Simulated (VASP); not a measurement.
# A point defect in a supercell of LaCu2

Wanted: what a point defect costs in LaCu2 and how the lattice relaxes round it. The start is a cell from a database of measured crystal structures.

Program: VASP 6.6.1. Level of theory: LDA; plane waves and PAW (La, Cu). Results are calculated unless marked as measured.

Most raw output is cut from this account.

**1. The structure**

Symmetry: P6/mmm, No. 191, hexagonal system. Conventional cell: a = 4.345 Å, b = 4.345 Å, c = 3.819 Å, α = 90.00°, β = 90.00°, γ = 120.00°. Nearest to La lie 12 Cu at 3.15 Å. Cu has 3 Cu at 2.51 Å and 6 La at 3.15 Å nearest. Farther neighbours are not listed.

As a file:

```
La Cu
1.0
     4.34500    0.00000    0.00000
    -2.17250    3.76288    0.00000
     0.00000    0.00000    3.81900
La Cu
1 2
Direct
  0.00000 0.00000 0.00000
  0.66667 0.33333 0.50000
  0.33333 0.66667 0.50000
```

**2. Relaxing the host crystal**

The later steps need the crystal at this functional's own lattice; a raised cutoff keeps the stress reliable while the cell changes.

INCAR reads:

```
SYSTEM = LaCu2
PREC = Accurate
ENCUT = 390
EDIFF = 1E-06
NELM = 120
ISMEAR = 1
SIGMA = 0.15
LREAL = .FALSE.
ALGO = Normal
GGA = CA
NBANDS = 22
LORBIT = 11
LWAVE = .FALSE.
LCHARG = .FALSE.
KPAR = 4
IBRION = 2
NSW = 40
ISIF = 3
EDIFFG = -0.02
POTIM = 0.4
```

POSCAR reads:

```
LaCu2
1.0
    4.3450000000      0.0000000000      0.0000000000
   -2.1725000000      3.7628803794      0.0000000000
    0.0000000000      0.0000000000      3.8190000000
La Cu
1 2
Direct
    0.0000000000      0.0000000000      0.0000000000
    0.6666666667      0.3333333333      0.5000000000
    0.3333333333      0.6666666667      0.5000000000
```

KPOINTS reads:

```
Automatic mesh
0
Gamma
6 6 6
0 0 0
```

Potentials, in the order of the species: La and Cu (LDA family, release 64).

Run with:

```sh
> mpirun -np 4 vasp_std
```

Elapsed: 38 s, on 4 MPI ranks of AMD EPYC 9R45, shared host; peak memory 0.65 GiB.

This run has no spin polarisation. Its electron count is odd, so without a moment it is a metal by construction. The k-mesh is coarse for a metal. After so large a change of volume the plane waves of the start cell no longer fit, so the final stress carries a basis-set error. The run keeps the 24 symmetry operations of its start, so it cannot find a distortion of lower symmetry.

The steps of the relaxation:

| step | energy less that of the first step (eV) | largest force (eV/Å) | pressure (GPa) | volume (Å³) |
| --- | --- | --- | --- | --- |
| 1 | 0.0000 | 0.0000 | -6.23 | 62.44 |
| 2 | -0.1098 | 0.0000 | 0.93 | 56.77 |
| 3 | -0.1111 | 0.0000 | -0.14 | 57.32 |
| 4 | -0.1111 | 0.0000 | 0.21 | 57.22 |
| 5 | -0.1112 | 0.0000 | -0.25 | 57.39 |
| 6 | -0.1112 | 0.0000 | -0.06 | 57.33 |
| 7 | -0.1113 | 0.0000 | 0.12 | 57.35 |
| 8 | -0.1112 | 0.0000 | -0.12 | 57.38 |
| 9 | -0.1114 | 0.0000 | -0.08 | 57.34 |
| 10 | -0.1114 | 0.0000 | -0.10 | 57.32 |

| conventional cell, symmetrised | before | after | change |
| --- | --- | --- | --- |
| a (Å) | 4.345 | 4.219 | -2.9 % |
| b (Å) | 4.345 | 4.219 | -2.9 % |
| c (Å) | 3.819 | 3.718 | -2.6 % |
| volume (Å³/atom) | 20.81 | 19.11 | -8.2 % |

Final coordinates:

```xyz
3
Lattice="4.2193 0.0000 0.0000 -2.1096 3.6540 0.0000 0.0000 0.0000 3.7179" Properties=species:S:1:pos:R:3 pbc="T T T"
La    0.0000    0.0000    0.0000
Cu    2.1096    1.2180    1.8589
Cu    0.0000    2.4360    1.8589
```

This step gave:

```yaml
electronic_cycles: 97
electrons: 33
free_energy_toten: -15.49 eV
energy_at_zero_smearing: -15.49 eV
fermi_energy: 8.073 eV
labelled_metallic_from_the_levels_on_this_mesh: yes
```

The run ended after 10 ionic steps, 0.111 eV below its first step, once forces and stress met EDIFFG = -0.02.

**3. Relax the host again, on a new basis**

The volume changed by more than 5 %, so the plane waves of the start no longer fit; a second relaxation removes that error.

Changes to INCAR since step 2:

```diff
@@ -16,3 +16,3 @@
 IBRION = 2
-NSW = 40
+NSW = 30
 ISIF = 3
```

POSCAR reads:

```
LaCu2
1.0
    4.2192765632      0.0000000000      0.0000000000
   -2.1096382816      3.6540006893      0.0000000000
    0.0000000000      0.0000000000      3.7178940798
La Cu
1 2
Direct
    0.0000000000      0.0000000000      0.0000000000
    0.6666666667      0.3333333333      0.5000000000
    0.3333333333      0.6666666667      0.5000000000
```

KPOINTS reads:

```
Automatic mesh
0
Gamma
7 7 7
0 0 0
```

Run with:

```sh
> mpirun -np 4 vasp_std
```

It took 25 s on 4 MPI ranks; peak memory 0.61 GiB; 95 s of CPU time.

Relaxation path:

| step | energy less that of the first step (eV) | largest force (eV/Å) | pressure (GPa) | volume (Å³) |
| --- | --- | --- | --- | --- |
| 1 | 0.0000 | 0.0000 | 0.10 | 57.32 |
| 2 | -0.0005 | 0.0000 | -0.32 | 57.40 |
| 3 | -0.0010 | 0.0000 | -0.39 | 57.49 |
| 4 | -0.0013 | 0.0000 | -0.29 | 57.66 |
| 5 | -0.0013 | 0.0000 | 0.24 | 57.39 |
| 6 | -0.0015 | 0.0000 | -0.05 | 57.51 |

| conventional cell, symmetrised | before | after | change |
| --- | --- | --- | --- |
| a (Å) | 4.219 | 4.199 | -0.5 % |
| b (Å) | 4.219 | 4.199 | -0.5 % |
| c (Å) | 3.718 | 3.766 | +1.3 % |
| volume (Å³/atom) | 19.11 | 19.17 | +0.3 % |

Final coordinates:

```
La Cu
1.0
     4.19906    0.00000    0.00000
    -2.09953    3.63649    0.00000
     0.00000    0.00000    3.76616
La Cu
1 2
Direct
  0.00000 0.00000 0.00000
  0.66667 0.33333 0.50000
  0.33333 0.66667 0.50000
```

This step gave:

| Item | Value |
| --- | --- |
| electronic cycles | 63 |
| free energy (TOTEN) | -15.45 eV |
| energy at zero smearing | -15.45 eV |
| Fermi energy | 8.143 eV |

The run ended after 6 ionic steps, 0.001 eV below its first step, once forces and stress met EDIFFG = -0.02.

**4. The supercell without the defect**

System of this step: LaCu2. The structure is hexagonal, space group P6/mmm (No. 191). Conventional cell: a = 4.199 Å, b = 4.199 Å, c = 3.766 Å, α = 90.00°, β = 90.00°, γ = 120.00°. Nearest to La lie 12 Cu at 3.07 Å. Nearest to Cu lie 3 Cu at 2.42 Å and 6 La at 3.07 Å. Farther neighbours are not listed.

The same cell, mesh and cutoff without the defect give the energy to subtract and, in a gapped host, the band edges to count from, so that most errors cancel.

INCAR reads:

```
SYSTEM = LaCu2
PREC = Normal
ENCUT = 300
EDIFF = 1E-05
NELM = 120
ISMEAR = 1
SIGMA = 0.2
LREAL = Auto
ALGO = Fast
GGA = CA
LORBIT = 11
LWAVE = .FALSE.
LCHARG = .FALSE.
KPAR = 4
```

POSCAR reads:

```
LaCu2
1.0
    8.3981241376      0.0000000000      0.0000000000
   -4.1990620688      7.2729888474      0.0000000000
    0.0000000000      0.0000000000     11.2984747002
La Cu
12 24
Direct
    0.0000000000      0.0000000000      0.0000000000
    0.0000000000      0.0000000000      0.3333333333
    0.0000000000      0.0000000000      0.6666666667
    0.0000000000      0.5000000000      0.0000000000
    0.0000000000      0.5000000000      0.3333333333
    0.0000000000      0.5000000000      0.6666666667
    0.5000000000      0.0000000000      0.0000000000
    0.5000000000      0.0000000000      0.3333333333
    0.5000000000      0.0000000000      0.6666666667
    0.5000000000      0.5000000000      0.0000000000
    0.5000000000      0.5000000000      0.3333333333
    0.5000000000      0.5000000000      0.6666666667
    0.3333333334      0.1666666666      0.1666666667
    0.3333333334      0.1666666666      0.5000000000
    0.3333333334      0.1666666666      0.8333333333
    0.3333333334      0.6666666666      0.1666666667
    0.3333333334      0.6666666666      0.5000000000
    0.3333333334      0.6666666666      0.8333333333
    0.8333333334      0.1666666666      0.1666666667
    0.8333333334      0.1666666666      0.5000000000
    0.8333333334      0.1666666666      0.8333333333
    0.8333333334      0.6666666666      0.1666666667
    0.8333333334      0.6666666666      0.5000000000
    0.8333333334      0.6666666666      0.8333333333
    0.1666666667      0.3333333334      0.1666666667
    0.1666666667      0.3333333334      0.5000000000
    0.1666666667      0.3333333334      0.8333333333
    0.1666666667      0.8333333334      0.1666666667
    0.1666666667      0.8333333334      0.5000000000
    0.1666666667      0.8333333334      0.8333333333
    0.6666666667      0.3333333334      0.1666666667
    0.6666666667      0.3333333334      0.5000000000
    0.6666666667      0.3333333334      0.8333333333
    0.6666666667      0.8333333334      0.1666666667
    0.6666666667      0.8333333334      0.5000000000
    0.6666666667      0.8333333334      0.8333333333
```

KPOINTS reads:

```
Automatic mesh
0
Gamma
3 3 2
0 0 0
```

Run with:

```sh
> mpirun -np 4 vasp_std
```

The job ended after 12 min (4 MPI ranks; peak memory 1.6 GiB).

The electronic loop did not meet EDIFF within NELM cycles, so this run is left out of the comparison.

**5. Results**

```yaml
result: none
```

What this shows: The session ends without its result: «perfect supercell» did not converge.

**Going back to the run that failed**

The single point in step 4 didn't reach self-consistency in the 120 steps that NELM allowed. Late in its longest cycle it stood at:

```text
RMM: 118    -0.183805832165E+03   -0.92940E-02   -0.10719E-01  2368   0.134E-01    0.341E-01
RMM: 119    -0.183815672391E+03   -0.98402E-02   -0.11239E-01  2373   0.131E-01    0.346E-01
RMM: 120    -0.183826218335E+03   -0.10546E-01   -0.11886E-01  2374   0.131E-01
```

VASP says so:

```text
 -----------------------------------------------------------------------------
|                                                                             |
|           W    W    AA    RRRRR   N    N  II  N    N   GGGG   !!!           |
|           W    W   A  A   R    R  NN   N  II  NN   N  G    G  !!!           |
|           W    W  A    A  R    R  N N  N  II  N N  N  G       !!!           |
|           W WW W  AAAAAA  RRRRR   N  N N  II  N  N N  G  GGG   !            |
|           WW  WW  A    A  R   R   N   NN  II  N   NN  G    G                |
|           W    W  A    A  R    R  N    N  II  N    N   GGGG   !!!           |
|                                                                             |
|     The electronic self-consistency was not achieved in the given           |
|     number of steps (NELM). The forces and other quantities evaluated       |
|     might not be reliable so examine the results carefully. If you find     |
|     spurious results, we suggest increasing NELM, if you were close to      |
|     convergence or switching to a different ALGO or adjusting the           |
|     density mixing parameters otherwise.                                    |
|                                                                             |
 -----------------------------------------------------------------------------
```

The first run and the new tries:

| run | outcome | wall time |
| --- | --- | --- |
| first run | not converged after 120 cycles | 12 min |
| the same settings | not converged after 120 cycles | 7.2 min |
| Davidson's method in place of the faster RMM-DIIS and more electronic steps | converged after 22 cycles | 2.1 min |

The first run was on 4 MPI ranks of AMD EPYC 9R45 (Zen 5), shared host. The new runs used another build of VASP 6.6.1, on 8 MPI ranks of AMD EPYC (Zen 4) in a virtual machine, shared host. The input that worked differs from the first in these lines:

```diff
-NELM = 120
+NELM = 400
-ALGO = Fast
+ALGO = Normal
```

VASP rounds the bands to 238 for these ranks. Started by `mpirun -np 8 vasp_std`, it ends with:

```text
DAV:  20    -0.185718536323E+03   -0.24169E-04   -0.24054E-04  4680   0.486E-02    0.263E-02
DAV:  21    -0.185718524795E+03    0.11529E-04   -0.36341E-05  2664   0.302E-02    0.181E-02
DAV:  22    -0.185718522229E+03    0.25654E-05   -0.19099E-05  2232   0.205E-02
   1 F= -.18571852E+03 E0= -.18571760E+03  d E =-.276435E-02
```

Among its results: energy -185.7176 eV; no gap; pressure -1.11 GPa.

[Lines on the potential files, build, host, timing and source positions are cut from VASP's logs without a mark.]

[Logs are printed without paths, hosts, clocks, repeated set-up lines and the standing remarks that a program may print on its own settings, such as how far it seeks lower states.]

[Hosts, paths, dates, database ids (printed as entryN), source tags and the programs' standing remarks are cut or masked in the printed files.]

[In band tables of VASP the shares of atoms and orbitals are scaled to a sum of 1 inside the atoms' spheres.]

[Runs that stopped without an error message from VASP are left out.]
